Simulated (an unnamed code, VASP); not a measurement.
# Cross-check of SnO2 between VASP and the unnamed code

One calculation is typed for both programs; each brings its own data sets. How far apart do they land? The cell is taken from a series of runs on this material, whose earlier steps may have relaxed, scaled, displaced or heated it; both programs get it as it stands.

Calculated with the unnamed code; plane waves, with VASP 6.6.1 beside it; PBE.

## (1) Starting point

The cell holds 3 atoms: 1 Sn and 2 O. Cell: a = 3.132 Å, b = 3.132 Å, c = 28.700 Å, α = 90.0°, β = 90.0°, γ = 120.0°. Vacuum lies along c.

## (2) the unnamed code: zone-centre phonons, PBE, pair 1

The unnamed code runs on its PAW soft_1 files.

Second derivatives magnify differences that forces hide, and they need a tight electronic threshold.

input.yaml

```yaml
crystal:
  lattice:
    - [3.1324402815, 0.0, 0.0]
    - [-1.5662201407, 2.7127728596, 0.0]
    - [0.0, 0.0, 28.7]
  atoms:
    - { symbol: Sn, position: [0.3333333333, 0.6666666667, 0.3484320557] }
    - { symbol: O, position: [0.6666666667, 0.3333333333, 0.391207754] }
    - { symbol: O, position: [0.6666666667, 0.3333333333, 0.3056563575] }
  periodic: [true, true, false]
kpoints:
  mp_grid: { grid: [12, 12, 1] }
hamiltonian:
  xc: pbe
  pseudopotentials: { kind: paw, paw: { folder: soft_1 } }
scf:
  occupations: { method: fixed }
output:
  eigenvalues: true
phonons:
  method: dfpt
```

Run with:

```
dft run input.yaml --threads 4 --pin off --max-ram 16384MiB --backend cpu --events-out ev --progress --plain --runs-dir out
```

Numbers of over 12 decimals in the logs are rounded to 6 here.

What it wrote:

```text
Warning: crystal.symmetry: narrowed to the stabiliser of the run's FFT grids — unitary ops 12 → 6. A phonons.method: dfpt run fills in the rows of the dynamical matrix that it does not solve by its symmetry operations, which is exact only for operations that map its FFT grids onto themselves: filled in by any other, the frequencies could depend on the order in which like atoms are typed, or, by more than the grids' own error, on where the crystal sits among the grids' points. Excluded: 6 operations. The run can therefore solve more perturbations, solve them on more k-points, or both, and cost more. [rest of the remark cut]
Engine: dft, aarch64-unknown-linux-gnu
Pseudopotentials: kind: paw
Pseudopotential: Sn, paw, valence charge 14, recommended cutoff 420 eV (normal), soft_1/Sn.paw
Pseudopotential: O, paw, valence charge 6, recommended cutoff 420 eV (normal), soft_1/O.paw
Functional definition: PBE
  parameter kappa = 0.804
  parameter beta = 0.066725
  exchange = pbe_x(kappa = kappa, mu = beta*pi^2/3)
  correlation = pbe_c(beta = beta)
Crystal: 3 atoms, lattice volume = 243.881 Å³
Basis set: ecut = 420 eV, 4727 PW (Γ), exchange–correlation on 48×48×384 points (8 copies of the dense FFT grid, shifted against one another)
Bands: 17, of which v1, the nominal top of the filled ones, is band 13 counted from 1 (12 counted from 0)
Symmetry: 12 space group operations
k-points: 43 of 144 (irreducible under 2 space group operations, time reversal used)
Non-local potential: Sn, projectors of the file, l = 0: 2, l = 1: 2, l = 2: 2, l = 3: 1
Non-local potential: O, projectors of the file, l = 0: 2, l = 1: 2, l = 2: 1
PAW form: soft (Blöchl's): semilocal exchange-correlation on the pseudo side does not see the compensation charge
PAW one-centre angular grid: Sn, 590 points (default); XC on 64 Gauss nodes
PAW one-centre angular grid: O, 110 points (default); XC on 64 Gauss nodes
Initial density: superposition of atomic densities (neutral atoms: chi_scale 0, normalization atom)
Initial wavefunctions: pseudopotential atomic-orbital guess
Functional: x = pbe(κ = 0.804, μ = 0.219515), c = pbe(β = 0.066725)
SCF iter   1: F=—  HF=-7160.107569 eV  |F-HF|=—  |Δ(HF+E_count)|=         —  Δρ=6.16e-2  dr2=1.13e1  ethr=3.10e-3  ⟨swp⟩=7.3  Hψ=4428  notcnv=0  defer=85
preconditioner: auto → none  [insulator: Δε(μ)=2.307 eV  Ē_g=18.483 eV  n_scr=16 (ndim 8)  ℏωp=12.1 eV  f_vac=0.800  ε∞_Penn≈1.4]
SCF iter   2: F=—  HF=-7158.617556 eV  |F-HF|=—  |Δ(HF+E_count)|=    1.49e0  Δρ=5.37e-2  dr2=5.72e0  ethr=3.10e-3  ⟨swp⟩=5.7  Hψ=2946  notcnv=0  defer=85
SCF iter   3: F=—  HF=-7157.160416 eV  |F-HF|=—  |Δ(HF+E_count)|=    1.46e0  Δρ=9.99e-3  dr2=1.17e-1  ethr=3.10e-3  ⟨swp⟩=5.2  Hψ=2559  notcnv=0  defer=83
SCF iter   4: F=—  HF=-7157.147050 eV  |F-HF|=—  |Δ(HF+E_count)|=   1.34e-2  Δρ=1.79e-3  dr2=1.17e-2  ethr=4.52e-4  ⟨swp⟩=3.7  Hψ=1904  notcnv=0  defer=85
SCF iter   5: F=—  HF=-7157.142698 eV  |F-HF|=—  |Δ(HF+E_count)|=   4.35e-3  Δρ=6.24e-4  dr2=7.36e-4  ethr=4.49e-5  ⟨swp⟩=3.7  Hψ=1628  notcnv=0  defer=86
SCF iter   6: F=—  HF=-7157.142484 eV  |F-HF|=—  |Δ(HF+E_count)|=   2.14e-4  Δρ=1.82e-4  dr2=6.14e-5  ethr=2.83e-6  ⟨swp⟩=3.6  Hψ=1838  notcnv=0  defer=86
SCF iter   7: F=—  HF=-7157.142473 eV  |F-HF|=—  |Δ(HF+E_count)|=   1.10e-5  Δρ=5.10e-5  dr2=3.68e-6  ethr=2.36e-7  ⟨swp⟩=3.0  Hψ=1638  notcnv=0  defer=86
SCF iter   8: F=—  HF=-7157.142474 eV  |F-HF|=—  |Δ(HF+E_count)|=   6.89e-7  Δρ=8.45e-6  dr2=1.07e-7  ethr=1.42e-8  ⟨swp⟩=3.2  Hψ=1706  notcnv=0  defer=84
SCF iter   9: F=—  HF=-7157.142476 eV  |F-HF|=—  |Δ(HF+E_count)|=   2.41e-6  Δρ=6.63e-7  dr2=7.67e-10  ethr=4.11e-10  ⟨swp⟩=3.6  Hψ=1501  notcnv=0  defer=82
SCF iter  10: F=-7157.142476 eV  HF=-7157.142476 eV  |F-HF|=6.37e-12  |Δ(HF+E_count)|=  9.78e-10  Δρ=1.63e-7  dr2=2.62e-11  ethr=1.00e-12  ⟨swp⟩=23.4  Hψ=9035  notcnv=0
SCF 1 converged in 10 iterations: F = -7157.142476 eV  dr2 = 2.62e-11
  greatest PAW one-centre occupation: 0.994 electrons in one spin orbital (limit 2), on the Sn atom at site 0 (counted from 0), in its partial waves of l = 2
DFPT response loops at Γ: preconditioner auto → none (the input reference at scf.mixing.eps_inf says where Resta's filter doesn't serve); β = 0.50; Broyden in place of MSR1
SCF converged after 10 iterations
Free energy (F): -7157.142476 eV
Harris-Foulkes:  -7157.142476 eV  (|F-HF|=6.37e-12)
Internal energy: -7157.142476 eV  (E = F + TS)
E sigma→0 (E₀):  -7157.142476 eV
Fermi energy:    -8.380425 eV
--- Per-component energies (eV) ---
  E_band       = -524.693719
  E_kinetic    = 502.391445
  E_local      = -45231.022424  (includes V_loc(G=0)·N_el)
  E_nonlocal   = 249.247326
  E_hartree    = 22314.019949
  E_xc         = -267.163919
  E_vxc        = -260.733504  (∫ρ·V_xc dr)
  E_paw        = -4696.551039  (= ΣΔE_a)
  E_vpaw       = -412.617960  (= ΣTr[D̂ρ^β])
  E_aug_tail   = 0.001691  (compensation charges beyond the density's cutoff)
  E_ewald      = 19971.934495
  E_smearing   = -0.000000  (= −TS)
  E_closure    = -0.000000  (closes the sum)
  Σ components = -7157.142476   (vs F -7157.142476, Δ=0.00e0)
--- Band table (eV; the first three rows and the last of 43) ---
  k-point 0: bands = [... 9 lower, -9.8262, -9.2428, -9.2428, -9.0147, -7.8575, -2.8932, -0.3486, -0.1092]
  k-point 1: bands = [... 9 lower, -9.9172, -9.5004, -9.2546, -8.9749, -7.4474, -2.5649, -0.2295, 0.0306]
  k-point 2: bands = [... 9 lower, -10.1599, -10.1079, -9.2868, -8.8727, -6.6937, -1.7553, -0.3057, 0.2248]
  k-point 42: bands = [... 9 lower, -11.5866, -11.4335, -9.9517, -8.4469, -4.5008, -3.1312, 0.8862, 1.2093]
--- Phonons (Γ-DFPT): 6 representative perturbations + reference, on 43 of 144 k-points (Σ response iterations 28) ---
  ASR residual: 3.963e-5 → 0.000e0 eV/Å²; symmetrization residual: 1.134e-5 eV/Å²
  The last average, over the group as it would stand without the narrowing to the FFT grids, took up to 1.697e-6 eV/Å² of the zone centre's force constants
  ASR residual per site (eV/Å²): 3.96e-5 3.64e-5 2.84e-5
  Γ frequencies (cm⁻¹): -115.94 -115.94 0.00 0.00 0.00 312.01 312.01 499.03 617.11
  non-analytic LO–TO correction: not included (Born effective charges unavailable; polar crystals: no LO–TO splitting at Γ)
```

The job ended after 36 s (4 threads of Arm Neoverse V1, shared host; peak memory 0.97 GiB).

## (3) VASP: zone-centre phonons, PBE, pair 1

The same cell, functional and mesh now go to VASP, with its own data sets.

Lines of VASP's logs that name or quote its potential files are left out.

INCAR

```
SYSTEM = SnO2
PREC = Accurate
ENCUT = 600
EDIFF = 1E-08
NELM = 120
ISMEAR = 0
SIGMA = 0.01
LREAL = .FALSE.
ALGO = Normal
GGA = PE
NBANDS = 19
LORBIT = 11
LWAVE = .FALSE.
LCHARG = .FALSE.
ISIF = 2
IBRION = 8
LASPH = .TRUE.
GGA_COMPAT = .FALSE.
EFERMI = MIDGAP
NELMDL = -8
KPAR = 2
```

POSCAR

```
SnO2
1.0
    3.1324402815      0.0000000000      0.0000000000
   -1.5662201407      2.7127728596      0.0000000000
    0.0000000000      0.0000000000     28.7000000000
Sn O
1 2
Direct
    0.3333333333      0.6666666667      0.3484320557
    0.6666666666      0.3333333334      0.3912077540
    0.6666666666      0.3333333334      0.3056563575
```

KPOINTS

```
Automatic mesh
0
Gamma
12 12 1
0 0 0
```

Potentials, in the order of the species: Sn_d and O (PBE family, release 64).

Run with:

```
mpirun -np 2 vasp_std
```

What it wrote:

```text
[banner, memory and clock lines left out]
running    2 mpi-ranks, on    1 nodes
 distrk:  each k-point on    1 cores,    2 groups
 distr:  one band on    1 cores,    1 groups

 POSCAR found type information on POSCAR SnO
 POSCAR found :  2 types and       3 ions
 LDA part: xc-table for (Slater+PW92), standard interpolation
 POSCAR, INCAR and KPOINTS ok, starting setup
 FFT: planning ... GRIDC
 FFT: planning ... GRID_SOFT
 FFT: planning ... GRID
 WAVECAR not read
 entering main loop
       N       E                     dE             d eps       ncg     rms          rms(c)
DAV:   1     0.258327662552E+03    0.25833E+03   -0.12210E+04   786   0.124E+03
DAV:   2     0.190563515685E+02   -0.23927E+03   -0.23175E+03   994   0.289E+02
DAV:   3    -0.184384413562E+02   -0.37495E+02   -0.37124E+02   840   0.136E+02
DAV:   4    -0.197038186495E+02   -0.12654E+01   -0.12644E+01  1015   0.308E+01
DAV:   5    -0.197248061492E+02   -0.20987E-01   -0.20986E-01   925   0.384E+00
DAV:   6    -0.197258068716E+02   -0.10007E-02   -0.10007E-02  1040   0.830E-01
DAV:   7    -0.197258320225E+02   -0.25151E-04   -0.25151E-04  1003   0.102E-01
DAV:   8    -0.197258322558E+02   -0.23329E-06   -0.23328E-06  1061   0.108E-02    0.102E+01
DAV:   9    -0.167858128662E+02    0.29400E+01   -0.15427E+01  1155   0.667E+01    0.435E+00
DAV:  10    -0.167618535189E+02    0.23959E-01   -0.10665E+00   778   0.794E+00    0.220E+00
DAV:  11    -0.167296010035E+02    0.32253E-01   -0.14967E-01   984   0.307E+00    0.710E-01
DAV:  12    -0.167243221947E+02    0.52788E-02   -0.18146E-02  1145   0.177E+00    0.152E-01
DAV:  13    -0.167252539192E+02   -0.93172E-03   -0.26232E-03   896   0.500E-01    0.514E-02
DAV:  14    -0.167254204032E+02   -0.16648E-03   -0.57920E-04  1158   0.289E-01    0.265E-02
[...]
DAV:  21    -0.167258123951E+02   -0.89866E-06   -0.45252E-08   789   0.101E-03    0.267E-04
DAV:  22    -0.167258127695E+02   -0.37433E-06   -0.23466E-08   727   0.102E-03    0.942E-05
DAV:  23    -0.167258130679E+02   -0.29840E-06   -0.45487E-09   774   0.469E-04    0.167E-04
DAV:  24    -0.167258132699E+02   -0.20207E-06   -0.32695E-09   670   0.332E-04    0.315E-05
DAV:  25    -0.167258134463E+02   -0.17637E-06   -0.12895E-09   715   0.212E-04    0.840E-05
DAV:  26    -0.167258134829E+02   -0.36557E-07   -0.43986E-10   741   0.185E-04    0.120E-05
DAV:  27    -0.167258135077E+02   -0.24845E-07    0.42150E-11   704   0.888E-05    0.681E-06
DAV:  28    -0.167258135164E+02   -0.86993E-08    0.83673E-11   667   0.641E-05
   1 F= -.16725814E+02 E0= -.16725814E+02  d E =0.000000E+00
 Linear response reoptimize wavefunctions to high precision
DAV:   1    -0.167258135215E+02   -0.51323E-08    0.12583E-10   690   0.403E-05
DAV:   2    -0.167258135215E+02    0.43656E-10    0.12850E-10   666   0.177E-05
 Linear response DOF=           4
 Linear response progress:
  Degree of freedom:   1/  4
       N       E                     dE             d eps       ncg     rms          rms(c)
RMM:   1    -0.199242681600E+00   -0.19924E+00    0.16970E+00  3550   0.173E+01
RMM:   2    -0.205004355436E+00   -0.57617E-02   -0.17332E-02  5086   0.108E+00    0.964E-02
RMM:   3    -0.204674819372E+00    0.32954E-03   -0.14375E-03  5150   0.269E-01    0.530E-02
RMM:   4    -0.204226974811E+00    0.44784E-03   -0.15188E-04  5386   0.922E-02    0.269E-02
RMM:   5    -0.203998666590E+00    0.22831E-03   -0.32774E-05  5369   0.412E-02    0.635E-03
RMM:   6    -0.203995332324E+00    0.33343E-05   -0.54761E-06  5880   0.149E-02    0.275E-03
RMM:   7    -0.204005993211E+00   -0.10661E-04   -0.90520E-07  5822   0.570E-03    0.315E-04
RMM:   8    -0.204006702011E+00   -0.70880E-06   -0.18294E-06  6013   0.242E-03    0.289E-04
RMM:   9    -0.204008848883E+00   -0.21469E-05   -0.14176E-06  5961   0.126E-03    0.299E-05
RMM:  10    -0.204008898260E+00   -0.49378E-07   -0.10833E-06  6277   0.746E-04    0.236E-05
RMM:  11    -0.204008958505E+00   -0.60245E-07   -0.95703E-07  6266   0.544E-04    0.176E-05
RMM:  12    -0.204009023209E+00   -0.64704E-07   -0.79605E-07  6092   0.460E-04    0.254E-06
RMM:  13    -0.204009027410E+00   -0.42008E-08   -0.67938E-07  6032   0.420E-04    0.141E-06
RMM:  14    -0.204009025400E+00    0.20097E-08   -0.59175E-07  5391   0.400E-04    0.194E-06
[...]
RMM:  22    -0.204009027443E+00    0.13623E-08   -0.33257E-07  3981   0.374E-04    0.243E-07
RMM:  23    -0.204009027701E+00   -0.25850E-09   -0.32133E-07  4008   0.374E-04    0.135E-07
RMM:  24    -0.204009027825E+00   -0.12392E-09   -0.30468E-07  4055   0.373E-04    0.314E-07
RMM:  25    -0.204009027281E+00    0.54397E-09   -0.31681E-07  3842   0.373E-04    0.191E-07
RMM:  26    -0.204009027462E+00   -0.18054E-09   -0.31128E-07  3953   0.373E-04    0.140E-07
RMM:  27    -0.204009025971E+00    0.14908E-08   -0.29747E-07  3790   0.373E-04    0.173E-07
RMM:  28    -0.204009025903E+00    0.67537E-10   -0.29603E-07  3739   0.373E-04    0.151E-07
RMM:  29    -0.204009025458E+00    0.44505E-09   -0.29006E-07  3737   0.373E-04    0.163E-07
 first order change of Fermi-energy   0.31901E-05
 force on displaced ion       1 direction 1 :  -9.302   0.000   0.000
 Linear response progress:
  Degree of freedom:   2/  4
       N       E                     dE             d eps       ncg     rms          rms(c)
RMM:   1    -0.247931008041E+00   -0.24793E+00    0.23080E+00   950   0.191E+01
RMM:   2    -0.251310716393E+00   -0.33797E-02   -0.21867E-02  1291   0.122E+00    0.143E-01
RMM:   3    -0.249377871270E+00    0.19328E-02   -0.24329E-03  1375   0.369E-01    0.991E-02
RMM:   4    -0.247657570933E+00    0.17203E-02   -0.14977E-03  1389   0.273E-01    0.540E-02
RMM:   5    -0.247487742725E+00    0.16983E-03   -0.10863E-04  1409   0.741E-02    0.233E-02
RMM:   6    -0.247341193388E+00    0.14655E-03   -0.42567E-05  1378   0.435E-02    0.114E-02
RMM:   7    -0.247379640880E+00   -0.38447E-04   -0.28344E-06  1403   0.157E-02    0.223E-03
RMM:   8    -0.247393472039E+00   -0.13831E-04   -0.39232E-06  1413   0.794E-03    0.173E-03
RMM:   9    -0.247389345037E+00    0.41270E-05   -0.24404E-06  1422   0.615E-03    0.962E-04
RMM:  10    -0.247394288347E+00   -0.49433E-05   -0.12098E-06  1394   0.276E-03    0.304E-04
RMM:  11    -0.247395099239E+00   -0.81089E-06   -0.10052E-06  1435   0.159E-03    0.216E-04
RMM:  12    -0.247393990976E+00    0.11083E-05   -0.79948E-07  1461   0.125E-03    0.128E-04
RMM:  13    -0.247393945878E+00    0.45098E-07   -0.36764E-07  1521   0.683E-04    0.596E-05
RMM:  14    -0.247394401445E+00   -0.45557E-06   -0.47039E-07  1480   0.647E-04    0.439E-05
RMM:  15    -0.247394304076E+00    0.97369E-07   -0.54490E-07  1505   0.472E-04    0.280E-05
RMM:  16    -0.247394325226E+00   -0.21150E-07   -0.39321E-07  1461   0.437E-04    0.205E-05
RMM:  17    -0.247394364101E+00   -0.38875E-07   -0.45109E-07  1467   0.418E-04    0.744E-06
RMM:  18    -0.247394339327E+00    0.24774E-07   -0.50774E-07  1491   0.367E-04    0.415E-06
RMM:  19    -0.247394333878E+00    0.54483E-08   -0.45571E-07  1421   0.361E-04    0.135E-06
RMM:  20    -0.247394339008E+00   -0.51298E-08   -0.41987E-07  1439   0.345E-04    0.560E-07
RMM:  21    -0.247394339223E+00   -0.21532E-09   -0.41827E-07  1313   0.343E-04    0.157E-07
RMM:  22    -0.247394339171E+00    0.52932E-10   -0.44452E-07  1252   0.342E-04    0.142E-07
RMM:  23    -0.247394338409E+00    0.76149E-09   -0.42828E-07  1045   0.342E-04    0.715E-08
 first order change of Fermi-energy  -0.12363E-02
 force on displaced ion       1 direction 3 :  -0.000  -0.000 -22.942
 Linear response progress:
  Degree of freedom:   3/  4
       N       E                     dE             d eps       ncg     rms          rms(c)
RMM:   1    -0.365523553250E+00   -0.36552E+00    0.24016E-01  5943   0.380E+00
RMM:   2    -0.354626771283E+00    0.10897E-01   -0.91520E-03  4714   0.103E+00    0.171E-01
RMM:   3    -0.356270828599E+00   -0.16441E-02   -0.12360E-03  5007   0.282E-01    0.936E-02
RMM:   4    -0.357811903507E+00   -0.15411E-02   -0.39899E-04  4767   0.156E-01    0.154E-02
RMM:   5    -0.357761134091E+00    0.50769E-04   -0.35933E-05  5330   0.445E-02    0.476E-03
RMM:   6    -0.357689929108E+00    0.71205E-04   -0.70650E-06  5537   0.178E-02    0.173E-03
RMM:   7    -0.357697662616E+00   -0.77335E-05   -0.20423E-06  5723   0.703E-03    0.895E-04
RMM:   8    -0.357696993373E+00    0.66924E-06    0.35450E-08  5690   0.315E-03    0.381E-04
RMM:   9    -0.357696621583E+00    0.37179E-06   -0.10076E-06  5813   0.151E-03    0.119E-04
RMM:  10    -0.357697144361E+00   -0.52278E-06   -0.62063E-07  5854   0.853E-04    0.407E-05
RMM:  11    -0.357697075183E+00    0.69178E-07   -0.58559E-07  5967   0.560E-04    0.146E-05
RMM:  12    -0.357697301687E+00   -0.22650E-06   -0.62454E-07  5917   0.455E-04    0.537E-06
RMM:  13    -0.357697287504E+00    0.14183E-07   -0.64624E-07  6233   0.411E-04    0.154E-06
RMM:  14    -0.357697295624E+00   -0.81199E-08   -0.69159E-07  5390   0.388E-04    0.109E-06
RMM:  15    -0.357697298915E+00   -0.32911E-08   -0.69765E-07  4508   0.381E-04    0.677E-07
RMM:  16    -0.357697293504E+00    0.54110E-08   -0.58314E-07  4302   0.377E-04    0.481E-07
RMM:  17    -0.357697293835E+00   -0.33032E-09   -0.73080E-07  4100   0.376E-04    0.380E-07
RMM:  18    -0.357697292691E+00    0.11441E-08   -0.63775E-07  4034   0.375E-04    0.367E-07
RMM:  19    -0.357697292836E+00   -0.14515E-09   -0.66489E-07  4025   0.375E-04    0.426E-07
 first order change of Fermi-energy  -0.88965E-04
 force on displaced ion       2 direction 1 :  -2.016   0.003  -0.001
 Linear response progress:
  Degree of freedom:   4/  4
       N       E                     dE             d eps       ncg     rms          rms(c)
RMM:   1    -0.410669635069E+00   -0.41067E+00    0.22754E-01  1441   0.402E+00
RMM:   2    -0.399735212620E+00    0.10934E-01   -0.13125E-02  1279   0.828E-01    0.206E-01
RMM:   3    -0.400140814993E+00   -0.40560E-03   -0.22935E-03  1327   0.327E-01    0.851E-02
RMM:   4    -0.400527809616E+00   -0.38699E-03   -0.24633E-04  1327   0.125E-01    0.705E-02
RMM:   5    -0.400825237392E+00   -0.29743E-03   -0.21445E-04  1396   0.998E-02    0.248E-02
RMM:   6    -0.401008766193E+00   -0.18353E-03   -0.34548E-05  1440   0.377E-02    0.810E-03
RMM:   7    -0.400910023079E+00    0.98743E-04   -0.46755E-06  1330   0.159E-02    0.154E-03
RMM:   8    -0.400914340785E+00   -0.43177E-05   -0.10750E-06  1344   0.538E-03    0.112E-03
RMM:   9    -0.400898044920E+00    0.16296E-04   -0.14384E-06  1353   0.458E-03    0.503E-04
RMM:  10    -0.400889090025E+00    0.89549E-05   -0.14748E-06  1425   0.273E-03    0.263E-04
RMM:  11    -0.400882358367E+00    0.67317E-05   -0.85838E-07  1458   0.162E-03    0.167E-04
RMM:  12    -0.400880671723E+00    0.16866E-05    0.71950E-08  1395   0.114E-03    0.650E-05
RMM:  13    -0.400879712010E+00    0.95971E-06   -0.29221E-07  1498   0.828E-04    0.468E-05
RMM:  14    -0.400878949346E+00    0.76266E-06   -0.73859E-07  1392   0.703E-04    0.266E-05
[...]
RMM:  25    -0.400878209559E+00   -0.97197E-09   -0.14055E-07  1230   0.407E-04    0.221E-07
RMM:  26    -0.400878209181E+00    0.37825E-09   -0.30292E-07  1165   0.407E-04    0.202E-07
RMM:  27    -0.400878207974E+00    0.12075E-08   -0.45692E-07  1096   0.407E-04    0.369E-07
RMM:  28    -0.400878207252E+00    0.72149E-09   -0.59359E-07  1057   0.407E-04    0.269E-07
RMM:  29    -0.400878207347E+00   -0.95130E-10   -0.20752E-07  1046   0.407E-04    0.143E-07
RMM:  30    -0.400878207500E+00   -0.15252E-09   -0.38909E-07  1027   0.406E-04    0.157E-07
RMM:  31    -0.400878207269E+00    0.23043E-09   -0.55687E-07  1031   0.407E-04    0.719E-07
RMM:  32    -0.400878206943E+00    0.32620E-09   -0.92724E-07  1028   0.406E-04    0.828E-08
 first order change of Fermi-energy  -0.87261E+00
 force on displaced ion       2 direction 3 :   0.000  -0.000 -16.969
 Linear response finished
```

(Continued in part 2 of 3.)

[Lines on the potential files, build, host, timing and source positions are cut from VASP's logs without a mark.]

[Logs are printed without paths, hosts, clocks, repeated set-up lines and the standing remarks that a program may print on its own settings, such as how far it seeks lower states.]

[Hosts, paths, dates, database ids (printed as entryN), source tags and the programs' standing remarks are cut or masked in the printed files.]

[VASP runs that did not converge can be left out without a line of their own.]
